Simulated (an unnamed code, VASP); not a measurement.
# MoS2 in two plane-wave programs, part 2 of 2

One calculation is typed for both programs; each brings its own data sets. How far apart do they land? The cell is taken from a series of VASP runs on this material, whose earlier steps may have relaxed, scaled or displaced it; both programs get it as it stands. Valence electrons are named where the data sets of a main pair hold unlike numbers.

VASP 6.6.1 and the unnamed code.

So far. Step 4 (Differences): The largest component of a force difference here is 5 meV/Å.

**6. The unnamed code: band structure, PBEsol, spin-orbit coupling**

Level of this step: the unnamed code beside VASP: Kohn-Sham DFT, plane waves, PBEsol, spin-orbit coupling (unnamed code).

The same path points are solved in both programs, so levels can be compared one by one.

The cell is taken from a series of VASP runs on this material, whose earlier steps may have relaxed, scaled or displaced it; both programs get it as it stands.

input.yaml

```yaml
crystal:
  lattice:
    - [3.184125998, 0.0, 0.0]
    - [-1.592062999, 2.757534003, 0.0]
    - [0.0, 0.0, 17.3346]
  atoms:
    - { symbol: Mo, position: [0.0, 0.0, 0.0] }
    - { symbol: S, position: [0.333333333, 0.666666667, 0.0890605251] }
    - { symbol: S, position: [0.333333333, 0.666666667, 0.9109394749] }
hamiltonian:
  xc: pbesol
  pseudopotentials: { kind: paw_fr }
magnetization:
  noncollinear: true
  spin_orbit: true
kpoints:
  mp_grid: { grid: [10, 10, 2] }
  band_path:
    path:
      - [0.0, 0.0, 0.0]
      - [0.13333, 0.0, 0.0]
      - [0.3, 0.0, 0.0]
      - [0.46667, 0.0, 0.0]
      - [0.46667, 0.06667, 0.0]
      - [0.41111, 0.17778, 0.0]
      - [0.35556, 0.28889, 0.0]
      - [0.33333, 0.33333, 0.0]
      - [0.28889, 0.28889, 0.0]
      - [0.17778, 0.17778, 0.0]
      - [0.06667, 0.06667, 0.0]
      - [0.0, 0.0, 0.03333]
      - [0.0, 0.0, 0.2]
      - [0.0, 0.0, 0.36667]
      - [0.0, 0.0, 0.5]
      - [0.16667, 0.0, 0.5]
      - [0.3, 0.0, 0.5]
      - [0.46667, 0.0, 0.5]
      - [0.46667, 0.06667, 0.5]
      - [0.41111, 0.17778, 0.5]
      - [0.35556, 0.28889, 0.5]
      - [0.28889, 0.28889, 0.5]
      - [0.17778, 0.17778, 0.5]
      - [0.06667, 0.06667, 0.5]
      - [0.5, 0.0, 0.46667]
      - [0.5, 0.0, 0.3]
      - [0.5, 0.0, 0.13333]
      - [0.33333, 0.33333, 0.0]
      - [0.33333, 0.33333, 0.16667]
      - [0.33333, 0.33333, 0.33333]
      - [0.33333, 0.33333, 0.5]
    npoints: 1
scf:
  occupations: { method: gaussian, width: 0.02 }
  n_extra_bands: 14
output:
  forces: true
  stress: true
  eigenvalues: true
  write_density: true
  write_potential: true
  elf: true
  volumetric_format: npy
```

Started as:

```console
$ dft run input.yaml --threads 2 --pin off --max-ram 4608MiB --backend cpu --events-out ev --progress --plain --runs-dir out
```

Numbers of over 12 decimals in the logs are rounded to 6 here.

The program printed:

```text
[...]
non-collinear run that drives no moment, with spin-orbit: no starting moment large enough to seed its density (crystal.atoms[].spin), no starting occupations that ask for one, no magnetisation constraint and no magnetic field, so the semilocal B_xc is pinned to zero
Crystal: 3 atoms, lattice volume = 152.204 Å³
[...]
k-point 1: bands = [... 22 lower, -1.8458, -1.8458, -0.2371, -0.2371, 2.4190, 2.4190, 2.4999, 2.4999, ... 10 higher]
  k-point 2: bands = [... 22 lower, -1.4112, -1.4112, -0.3273, -0.3273, 2.2783, 2.2783, 2.4034, 2.4034, ... 10 higher]
  k-point 27: bands = [... 22 lower, -2.2868, -2.2739, -0.5426, -0.4075, 1.4369, 1.4493, 2.8274, 2.8488, ... 10 higher]
[key lines of the parts left out:]
SCF converged after 8 iterations
Magnetization: |M| = 0.0000 μB,  M = (+0.0000, +0.0000, +0.0000) μB
Free energy (F): -6671.279896 eV
Fermi energy:    0.599741 eV
P = ⅓ Tr σ = -0.8892 GPa (-8.892 kbar)
```

The job ended after 70 s (2 threads of Arm Neoverse N1, shared host; peak memory 0.78 GiB).

**7. VASP: band structure, PBEsol, spin-orbit coupling**

The same cell, functional, mesh and smearing now go to VASP, with its own data sets.

INCAR

```
SYSTEM = MoS2
PREC = Accurate
ENCUT = 400
EDIFF = 1E-06
NELM = 100
ISMEAR = 0
SIGMA = 0.02
LREAL = .FALSE.
ALGO = Normal
GGA = PS
LNONCOLLINEAR = .TRUE.
MAGMOM = 0 0 0 0 0 0 0 0 0
NBANDS = 38
GGA_COMPAT = .FALSE.
LASPH = .TRUE.
LSORBIT = .TRUE.
LMAXMIX = 4
LORBIT = 11
LWAVE = .FALSE.
LCHARG = .FALSE.
KPAR = 4
ISIF = 2
```

POSCAR

```
MoS2
1.0
    3.1841259980      0.0000000000      0.0000000000
   -1.5920629990      2.7575340030      0.0000000000
    0.0000000000      0.0000000000     17.3346000000
Mo S
1 2
Direct
    0.0000000000      0.0000000000      0.0000000000
    0.3333333330      0.6666666670      0.0890605251
    0.3333333330      0.6666666670      0.9109394749
```

KPOINTS

```
Automatic mesh
0
Gamma
10 10 2
0 0 0
```

KPOINTS_OPT

```
Line mode
16
Line-mode
Reciprocal
  0.00000000   0.00000000   0.00000000 GAMMA
  0.50000000   0.00000000   0.00000000 M

  0.50000000   0.00000000   0.00000000 M
  0.33333333   0.33333333   0.00000000 K

  0.33333333   0.33333333   0.00000000 K
  0.00000000   0.00000000   0.00000000 GAMMA

  0.00000000   0.00000000   0.00000000 GAMMA
  0.00000000   0.00000000   0.50000000 A

  0.00000000   0.00000000   0.50000000 A
  0.50000000   0.00000000   0.50000000 L

  0.50000000   0.00000000   0.50000000 L
  0.33333333   0.33333333   0.50000000 H

  0.33333333   0.33333333   0.50000000 H
  0.00000000   0.00000000   0.50000000 A

  0.50000000   0.00000000   0.50000000 L
  0.50000000   0.00000000   0.00000000 M

  0.33333333   0.33333333   0.00000000 K
  0.33333333   0.33333333   0.50000000 H
```

PAW data sets: Mo_sv and S (PBE family, release 64).

Started as:

```console
$ mpirun -np 4 vasp_ncl
```

The program printed:

```text
[banner, memory and clock lines left out]
running    4 mpi-ranks, on    1 nodes
[...]
[... a notice as in an earlier step ...]

 LDA part: xc-table for (Slater+PW92), standard interpolation
 POSCAR, INCAR and KPOINTS ok, starting setup
[...]
entering main loop
       N       E                     dE             d eps       ncg     rms          rms(c)
DAV:   1     0.180974060515E+03    0.18097E+03   -0.11133E+04  4080   0.927E+02
DAV:   2    -0.103361048360E+02   -0.19131E+03   -0.18570E+03  4446   0.258E+02
DAV:   3    -0.246902533364E+02   -0.14354E+02   -0.14160E+02  4294   0.640E+01
DAV:   4    -0.250127513869E+02   -0.32250E+00   -0.32135E+00  4008   0.102E+01
[...]
DAV:  22    -0.235046147894E+02   -0.51941E-05   -0.26233E-07  2824   0.143E-03    0.368E-04
DAV:  23    -0.235046157959E+02   -0.10065E-05   -0.44453E-08  2514   0.641E-04    0.860E-05
DAV:  24    -0.235046162165E+02   -0.42057E-06   -0.21763E-08  2330   0.424E-04
   1 F= -.23504616E+02 E0= -.23504616E+02  d E =-.916294E-98  mag=     0.0000     0.0000    -0.0000
 Start KPOINTS_OPT (optional k-point list driver)
k-point batch [1-44\144]
       N       E                     dE             ncg
DAV:   1    -0.116726917125E+05   -0.38966E+05     4184
DAV:   2    -0.196736272279E+05   -0.80009E+04     4506
DAV:   3    -0.202470373262E+05   -0.57341E+03     4232
DAV:   4    -0.202594822293E+05   -0.12445E+02     3998
[...]
DAV:   8    -0.202598166514E+05   -0.23341E-04     3568
DAV:   9    -0.202598166525E+05   -0.11830E-05     2678
DAV:  10    -0.202598166527E+05   -0.18092E-06     2228
[...]
k-point batch [133-144\144]
       N       E                     dE             ncg
DAV:   1     0.178135288297E+05   -0.14514E+05     1104
DAV:   2     0.156000136044E+05   -0.22135E+04     1280
DAV:   3     0.154574331967E+05   -0.14258E+03     1128
[... 3 lines left out ...]
DAV:   7     0.154546889741E+05   -0.91935E-04     1114
DAV:   8     0.154546889699E+05   -0.41760E-05      940
DAV:   9     0.154546889697E+05   -0.16910E-06      600
```

OUTCAR, selected parts (step 7):

```text
  Total       -1.3396428     -1.3396428     -0.1096841      0.0000000     -0.0000000     -0.0000000
  in kB      -14.1018029    -14.1018029     -1.1545936      0.0000000     -0.0000000     -0.0000000
  external PRESSURE =      -9.7860665 kB  Pullay stress =       0.0000000 kB

 POSITION                                       TOTAL-FORCE (eV/Angst)
 -----------------------------------------------------------------------------------
      0.00000      0.00000      0.00000         0.000000     -0.000000      0.000000
     -0.00000      1.83836      1.54383        -0.000000      0.000000      0.001356
     -0.00000      1.83836     15.79077        -0.000000     -0.000000     -0.001356
 -----------------------------------------------------------------------------------
    total drift:                                0.000002     -0.000001     -0.000000

  FREE ENERGIE OF THE ION-ELECTRON SYSTEM (eV)
  ---------------------------------------------------
  free  energy   TOTEN  =       -23.5046162165 eV
[... 25 lines left out ...]
    2        0.000   0.000   0.000   0.000
    3        0.000   0.000   0.000   0.000
--------------------------------------------------
tot          0.000   0.000   0.000   0.000

[... 1 part as in an earlier step ...]

[... 2 further parts left out ...]
[key lines of the parts left out:]
E-fermi :  -1.1270
```

The run ends at a pressure of -0.98 GPa, with forces up to 0.0014 eV/Å.

**8. Comparison**

What differs besides the data sets and the points named for the pairs above, as far as they apply: spin-orbit coupling enters by fully relativistic files in the unnamed code and inside the spheres in VASP. Total energies have different zeros and are not compared.

Both answers:

```
                     quantity  unnamed  VASP  difference
               pressure (GPa)   -0.89  -0.98       +0.09
gap over the path points (eV)   1.526  1.538      -0.011
```

Levels at points of the path, from each program's valence-band top (eV; 8 filled, then empty):

```
k (reciprocal lattice)                                                                        unnamed                                                                           VASP
     0.000 0.000 0.000    -1.78 -1.78 -1.69 -1.69 -1.61 -1.61 0.00 0.00 2.66 2.66 2.74 2.74 3.02 3.02    -1.78 -1.78 -1.69 -1.69 -1.60 -1.60 0.00 0.00 2.67 2.67 2.75 2.75 3.02 3.02
     0.133 0.000 0.000  -2.52 -2.52 -2.03 -2.03 -1.11 -1.11 -0.18 -0.18 2.43 2.43 2.50 2.50 2.73 2.73  -2.51 -2.51 -2.02 -2.02 -1.11 -1.11 -0.18 -0.18 2.44 2.44 2.51 2.51 2.74 2.74
     0.300 0.000 0.000  -2.87 -2.87 -1.69 -1.69 -1.51 -1.51 -0.99 -0.99 2.18 2.18 2.26 2.26 3.15 3.15  -2.86 -2.86 -1.68 -1.68 -1.52 -1.52 -0.99 -0.99 2.19 2.19 2.27 2.27 3.17 3.17
     0.467 0.000 0.000  -3.30 -3.30 -1.87 -1.87 -1.11 -1.11 -0.74 -0.74 2.14 2.14 2.67 2.67 3.80 3.80  -3.29 -3.29 -1.88 -1.88 -1.10 -1.10 -0.73 -0.73 2.15 2.15 2.68 2.68 3.83 3.83
     0.467 0.067 0.000  -3.31 -3.31 -1.87 -1.87 -1.47 -1.39 -0.64 -0.54 2.15 2.19 2.67 2.76 3.87 3.92  -3.31 -3.30 -1.88 -1.88 -1.46 -1.39 -0.63 -0.54 2.16 2.20 2.68 2.77 3.90 3.95
     0.411 0.178 0.000  -3.22 -3.20 -2.61 -2.55 -1.90 -1.90 -0.47 -0.35 1.97 2.02 2.95 3.11 3.42 3.45  -3.22 -3.20 -2.61 -2.55 -1.92 -1.91 -0.46 -0.34 1.98 2.03 2.97 3.12 3.44 3.46
     0.356 0.289 0.000  -3.58 -3.58 -3.01 -2.96 -2.12 -2.10 -0.23 -0.09 1.59 1.59 3.06 3.09 3.41 3.55  -3.59 -3.59 -3.00 -2.95 -2.14 -2.12 -0.23 -0.09 1.60 1.61 3.07 3.10 3.42 3.56
     0.333 0.333 0.000  -3.66 -3.64 -2.97 -2.92 -2.17 -2.15 -0.19 -0.04 1.53 1.53 3.03 3.06 3.47 3.61  -3.67 -3.65 -2.96 -2.91 -2.19 -2.16 -0.18 -0.03 1.54 1.54 3.05 3.08 3.48 3.62
     0.289 0.289 0.000  -3.51 -3.49 -3.12 -3.08 -1.97 -1.96 -0.38 -0.26 1.77 1.79 3.08 3.08 3.22 3.33  -3.52 -3.49 -3.11 -3.08 -1.98 -1.98 -0.38 -0.25 1.78 1.80 3.09 3.10 3.23 3.35
     0.178 0.178 0.000  -3.36 -3.33 -2.20 -2.12 -1.13 -1.10 -0.93 -0.85 1.87 1.96 2.43 2.46 2.65 2.70  -3.36 -3.33 -2.19 -2.12 -1.14 -1.11 -0.93 -0.85 1.88 1.96 2.44 2.47 2.67 2.72
```

The largest component of a force difference here is 6 meV/Å. Among the levels compared at these points, filled levels agree within 17 meV and empty ones within 28 meV.

**9. VASP: single point, PBEsol, spin-orbit coupling**

A single point takes one fixed geometry, so differences don't come from the geometry; what else differs is listed under the comparison.

INCAR: that of step 7 with these lines changed.

```diff
@@ -3,3 +3,3 @@
 ENCUT = 400
-EDIFF = 1E-06
+EDIFF = 1E-08
 NELM = 100
@@ -21,2 +21 @@
 KPAR = 4
-ISIF = 2
```

POSCAR is that of step 7.

KPOINTS is that of step 7.

KPOINTS_OPT

```
points round the band edges
26
Reciprocal
  0.0000000000   0.0000000000   0.0000000000 1
  0.3333333300   0.3333333300   0.0000000000 1
 -0.0040541551   0.0020270776   0.0000000000 1
  0.0040541551  -0.0020270776   0.0000000000 1
  0.0000000000  -0.0035110013   0.0000000000 1
  0.0000000000   0.0035110013   0.0000000000 1
  0.0000000000   0.0000000000  -0.0220710982 1
  0.0000000000   0.0000000000   0.0220710982 1
 -0.0152030818   0.0076015409   0.0000000000 1
  0.0152030818  -0.0076015409   0.0000000000 1
  0.0000000000  -0.0131662550   0.0000000000 1
  0.0000000000   0.0131662550   0.0000000000 1
  0.0000000000   0.0000000000  -0.0827666183 1
  0.0000000000   0.0000000000   0.0827666183 1
  0.3292791749   0.3353604076   0.0000000000 1
  0.3373874851   0.3313062524   0.0000000000 1
  0.3333333300   0.3298223287   0.0000000000 1
  0.3333333300   0.3368443313   0.0000000000 1
  0.3333333300   0.3333333300  -0.0220710982 1
  0.3333333300   0.3333333300   0.0220710982 1
  0.3181302482   0.3409348709   0.0000000000 1
  0.3485364118   0.3257317891   0.0000000000 1
  0.3333333300   0.3201670750   0.0000000000 1
  0.3333333300   0.3464995850   0.0000000000 1
  0.3333333300   0.3333333300  -0.0827666183 1
  0.3333333300   0.3333333300   0.0827666183 1
```

Started as:

```console
$ mpirun -np 4 vasp_ncl
```

The program printed:

```text
[... set-up lines as in an earlier step ...]
 entering main loop
       N       E                     dE             d eps       ncg     rms          rms(c)
[... 14 cycles as in an earlier step ...]
DAV:  15    -0.235044579470E+02   -0.62688E-04   -0.15169E-05  4118   0.164E-02    0.182E-02
DAV:  16    -0.235045195247E+02   -0.61578E-04   -0.17512E-05  3846   0.266E-02    0.131E-02
DAV:  17    -0.235045320728E+02   -0.12548E-04   -0.19309E-06  4072   0.723E-03    0.530E-03
DAV:  18    -0.235045500709E+02   -0.17998E-04   -0.64653E-06  4012   0.735E-03    0.194E-03
[...]
DAV:  24    -0.235046162116E+02   -0.45945E-06   -0.13969E-08  3058   0.326E-04    0.730E-05
DAV:  25    -0.235046163268E+02   -0.11520E-06   -0.23111E-09  2826   0.152E-04    0.623E-05
DAV:  26    -0.235046163362E+02   -0.93642E-08    0.41057E-10  2504   0.643E-05
   1 F= -.23504616E+02 E0= -.23504616E+02  d E =-.919506E-98  mag=    -0.0000     0.0000    -0.0000
 Start KPOINTS_OPT (optional k-point list driver)
k-point batch [1-26\26]
       N       E                     dE             ncg
DAV:   1    -0.637127971960E+04   -0.18926E+05     2448
DAV:   2    -0.113679823898E+05   -0.49967E+04     2544
DAV:   3    -0.117268343056E+05   -0.35885E+03     2564
DAV:   4    -0.117370556302E+05   -0.10221E+02     2438
[...]
DAV:   8    -0.117372653496E+05   -0.55480E-05     2542
DAV:   9    -0.117372653499E+05   -0.23276E-06     2460
DAV:  10    -0.117372653499E+05   -0.96661E-08     1686
```

OUTCAR, selected parts (step 9):

```text
  Total       -1.3395338     -1.3395338     -0.1095434      0.0000000     -0.0000000     -0.0000000
  in kB      -14.1006557    -14.1006557     -1.1531127      0.0000000     -0.0000000     -0.0000000
  external PRESSURE =      -9.7848080 kB  Pullay stress =       0.0000000 kB

 POSITION                                       TOTAL-FORCE (eV/Angst)
 -----------------------------------------------------------------------------------
      0.00000      0.00000      0.00000         0.000000      0.000000      0.000000
     -0.00000      1.83836      1.54383        -0.000000      0.000000      0.001318
     -0.00000      1.83836     15.79077        -0.000000      0.000000     -0.001318
 -----------------------------------------------------------------------------------
    total drift:                                0.000002     -0.000001     -0.000000

  FREE ENERGIE OF THE ION-ELECTRON SYSTEM (eV)
  ---------------------------------------------------
  free  energy   TOTEN  =       -23.5046163362 eV
[... 23 lines left out ...]
------------------------------------------
    1        0.000   0.000  -0.000  -0.000
    2        0.000   0.000   0.000   0.000
    3        0.000   0.000   0.000   0.000
--------------------------------------------------
tot          0.000   0.000  -0.000  -0.000

[... 2 parts as in an earlier step ...]

[... 1 further part left out ...]
[key lines of the parts left out:]
E-fermi :  -1.1270
```

The run ends at a pressure of -0.98 GPa, with forces up to 0.0013 eV/Å.

**10. The unnamed code: single point, PBEsol, spin-orbit coupling**

The same cell, functional, mesh and smearing now go to the unnamed code, which takes its cutoff from its data sets.

The cell is taken from a series of VASP runs on this material, whose earlier steps may have relaxed, scaled or displaced it; both programs get it as it stands.

input.yaml, the sections that differ from step 6:

```yaml
kpoints:
  mp_grid: { grid: [10, 10, 2] }
scf:
  occupations: { method: gaussian, width: 0.02 }
  n_extra_bands: 8
output:
  forces: true
  stress: true
  eigenvalues: true
# crystal, hamiltonian, magnetization: as in step 6
```

Started as:

```console
$ dft run input.yaml --threads 2 --pin off --max-ram 4608MiB --backend cpu --events-out ev --progress --plain --runs-dir out
```

The program printed:

```text
[...]
Crystal: 3 atoms, lattice volume = 152.204 Å³
Basis set: ecut = 420 eV, 3021 PW (Γ), exchange–correlation on 48×48×240 points (8 copies of the dense FFT grid, shifted against one another)
Bands: 34, of which v1, the nominal top of the filled ones, is band 26 counted from 1 (25 counted from 0)
Symmetry: 12 space group operations + 12 with time reversal
[...]
k-point 1: bands = [... 22 lower, -1.8458, -1.8458, -0.2371, -0.2371, 2.4190, 2.4190, 2.4999, 2.4999, ... 4 higher]
  k-point 2: bands = [... 22 lower, -1.4112, -1.4112, -0.3273, -0.3273, 2.2783, 2.2783, 2.4034, 2.4034, ... 4 higher]
  k-point 27: bands = [... 22 lower, -2.2868, -2.2739, -0.5426, -0.4074, 1.4369, 1.4493, 2.8274, 2.8488, ... 4 higher]
[key lines of the parts left out:]
SCF converged after 8 iterations
Magnetization: |M| = 0.0000 μB,  M = (+0.0000, +0.0000, +0.0000) μB
Free energy (F): -6671.279896 eV
Fermi energy:    0.599757 eV
P = ⅓ Tr σ = -0.8891 GPa (-8.891 kbar)
```

Wall time 28 s (2 threads); peak memory 0.74 GiB; 55 s of CPU time.

**11. Side by side**

Compared:

| quantity | unnamed code | VASP | difference |
| --- | --- | --- | --- |
| pressure (GPa) | -0.89 | -0.98 | +0.09 |
| gap as sampled (VASP's with further points off the mesh) (eV) | 1.674 | 1.538 | +0.136 |

The largest component of a force difference here is 6 meV/Å.

**12. What the set-up changes**

Further runs change the set-up of one program: the unnamed code's method, potentials or start, or VASP's data sets, cutoff or form of LDA. The table gives the unnamed code less VASP for each quantity, since a change that brings one quantity closer may part another.

```csv
run,r.m.s. force difference (meV/Å),pressure (GPa),gap as sampled (VASP's with further points off the mesh) (eV)
as above,2.7,0.089,0.14
cores kept as stored,0.56,0.11,0.14
The unnamed code's larger PAW set (cutoff 640 eV),2.7,0.092,0.14
norm-conserving potentials (cutoff 1088 eV),5.5,0.15,0.14
```

Wall times of the further runs, in the table's order: the unnamed code 28 s, the unnamed code 77 s and the unnamed code 2 min, on 2 threads of Arm Neoverse N1, shared host.

**13. What came out**

| Quantity | Value |
| --- | --- |
| difference in gap as sampled (VASP's with further points off the mesh) (single point, PBEsol) | 0.14 eV |
| largest difference of a filled level at the path points (band structure, PBEsol, spin-orbit coupling) | 17 meV |
| difference in gap as sampled (VASP's with further points off the mesh) (single point, PBEsol, spin-orbit coupling) | 0.14 eV |

**Reading.** The difference in gap as sampled (VASP's with further points off the mesh) is 0.14 eV (single point, PBEsol), beyond the 0.08 eV picked in this series as the mark of a large difference. Single point, PBEsol, cores kept as stored: r.m.s. force difference goes from 2.2 to 1.0 meV/Å. Single point, PBEsol, norm-conserving potentials (cutoff 1088 eV): r.m.s. force difference goes from 2.2 to 1.6 meV/Å; the difference in pressure goes from 0.094 to 0.12 GPa. Single point, PBEsol, spin-orbit coupling, cores kept as stored: r.m.s. force difference goes from 2.7 to 0.56 meV/Å. Single point, PBEsol, spin-orbit coupling, norm-conserving potentials (cutoff 1088 eV): r.m.s. force difference goes from 2.7 to 5.5 meV/Å; the difference in pressure goes from 0.089 to 0.15 GPa. 5 further pairs of this series are not shown here. How closely two codes agree says nothing of how well the functional describes the real material.

**Going back: two gaps read on unlike k points**

Besides its 10×10×2 mesh, VASP's effective-mass run of MoS2 at PBEsol was given 26 more k points in KPOINTS_OPT, and its gap of 1.545 eV was read over all of them. It found its conduction bottom at (0.333, 0.333, 0), off the mesh. The unnamed code's gap is read on the mesh alone, so a comparison of the two mixes the programs' difference with one of sampling.

Below, "first run" is VASP's effective-mass run of MoS2 at PBEsol, whose input and log are not printed here. The rerun leaves KPOINTS_OPT out, so that both programs see the same points.

The runs side by side:

| run | k mesh | extra k points | gap (eV) |
| --- | --- | --- | --- |
| first run | 10×10×2 | 26 | 1.545 |
| the same again | 10×10×2 | 26 | 1.545 |
| rerun | 10×10×2 | 0 | 1.697 |

The first run was on 4 MPI ranks of AMD EPYC 7R43 (Zen 3), shared host. The later ones used another build of VASP 6.6.1, on AMD EPYC (Zen 3 and Zen 4) in virtual machines on shared hosts, so their times compare only roughly.

The following had the same fault, and got the rerun's setting too:

| run | quantity | first | rerun |
| --- | --- | --- | --- |
| PBEsol with spin-orbit coupling effective-mass run (step 9) | gap (eV) | 1.538 | 1.685 |

On the mesh alone VASP's gap is 1.697 eV. The first run's 1.545 eV is the better estimate of the gap itself, since it saw more of the zone, but only the rerun's can be set beside the unnamed code's (differences are the unnamed code less VASP):

| gap (eV) | unnamed code | VASP, first | VASP, rerun | difference, first | difference, rerun |
| --- | --- | --- | --- | --- | --- |
| PBEsol effective-mass run (log not printed here), the unnamed code on PAW | 1.686 | 1.545 | 1.697 | +0.140 | -0.012 |
| PBEsol with spin-orbit coupling effective-mass run (step 9), the unnamed code on PAW | 1.674 | 1.538 | 1.685 | +0.136 | -0.011 |

For these pairs, the last column replaces the difference in the gap given above, and any verdict drawn from it. Differences of the unnamed code's other runs from the same VASP gap shift by the same amount.

[Lines on the potential files, build, host, timing and source positions are cut from VASP's logs without a mark.]

[Logs are printed without paths, hosts, clocks, repeated set-up lines and the standing remarks that a program may print on its own settings, such as how far it seeks lower states.]

[Hosts, paths, dates, database ids (printed as entryN), source tags and the programs' standing remarks are cut or masked in the printed files.]

[VASP runs that did not converge can be left out without a line of their own.]
